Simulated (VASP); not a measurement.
TlOsS3:

```xyz
5
Lattice="4.9797 0.0000 0.0000 0.0000 4.9797 0.0000 0.0000 0.0000 4.9797" Properties=species:S:1:pos:R:3 pbc="T T T"
Tl    0.0000    0.0000    0.0000
Os    2.4899    2.4899    2.4899
S     2.4899    2.4899    0.0000
S     2.4899    0.0000    2.4899
S     0.0000    2.4899    2.4899
```

| Item | Value |
| --- | --- |
| Program | VASP 6.6.1 |
| Task | relaxation of cell and atoms |
| Functional | PBEsol |
| Potentials or basis | VASP PAW PBE potentials, release 64 (Tl_d, Os, S) |
| Cutoff | 600 eV |
| k mesh | 4 × 4 × 4 |
| Occupations | fermi-dirac, width 0.02 eV |
| Spin | no spin polarisation |

At the start: pressure -12.0 GPa; volume 24.70 Å³/atom.

**Question.** Where does the relaxation end?

**Answer.** Over 3 steps the energy falls by 207.0 meV/atom and the volume is 20.24 Å³/atom (-18.0 %); space group Pm-3m (No. 221, to 0.05 Å).

The path:
```
step  energy change (eV)  largest force (eV/Å)  pressure (GPa)  volume (Å³)
   1              0.0000                0.0000          -12.04       123.48
   2             -0.8055                0.0000           10.10        93.20
   3             -1.0351                0.0000           -0.07       101.21
```

Final structure:
```
Tl Os S
1.0
     4.66022    0.00000    0.00000
     0.00000    4.66022    0.00000
     0.00000    0.00000    4.66022
Tl Os S
1 1 3
Direct
  0.00000 0.00000 0.00000
  0.50000 0.50000 0.50000
  0.50000 0.50000 0.00000
  0.50000 0.00000 0.50000
  0.00000 0.50000 0.50000
```

Caveat: the volume moved by over 15 % at a fixed basis, so the end points are rough; the PAW data sets were made with another functional, which shifts forces and pressure a little.

The PBEsol cell relaxation behind this (5 atoms in its input) took 53 s on one MPI rank of Intel Xeon 6975P-C (Granite Rapids). The command was `mpirun -np 1 vasp_std > vasp.out`. The host was shared with other jobs, which can slow a run.

Checking the settings:

The output of the VASP run above holds a warning:

```
Your highest band is occupied at some k-points! Unless you are
performing a calculation for an insulator or semiconductor, without
unoccupied bands, you have included TOO FEW BANDS!! Please increase
the parameter NBANDS in file INCAR to ensure that the highest band
is unoccupied at all k-points. It is always recommended to include
a few unoccupied bands to accelerate the convergence of
molecular-dynamics runs (even for insulators or semiconductors),
since the presence of unoccupied bands improves wavefunction
prediction and helps to suppress 'band-crossings'.
```

With 23 bands the highest one wasn't always empty. A run without an empty band can't tell whether further states should be occupied, and if they should, its results are off.

So the calculation was run again with this line in the INCAR, all else as before:

```
NBANDS = 33
```

The warning no longer appears.

|  | first run | second run |
| --- | --- | --- |
| relaxed volume per atom (Å³) | 20.24 | 20.24 |
| relaxed length of the first cell vector (Å) | 4.660 | 4.660 |

Here the values hardly move, which could only be known by checking.

Both runs used VASP 6.6.1, the later one in a build with local bug fixes. The second took 70 s on one core of an Intel Xeon 6975P-C, on a shared host.
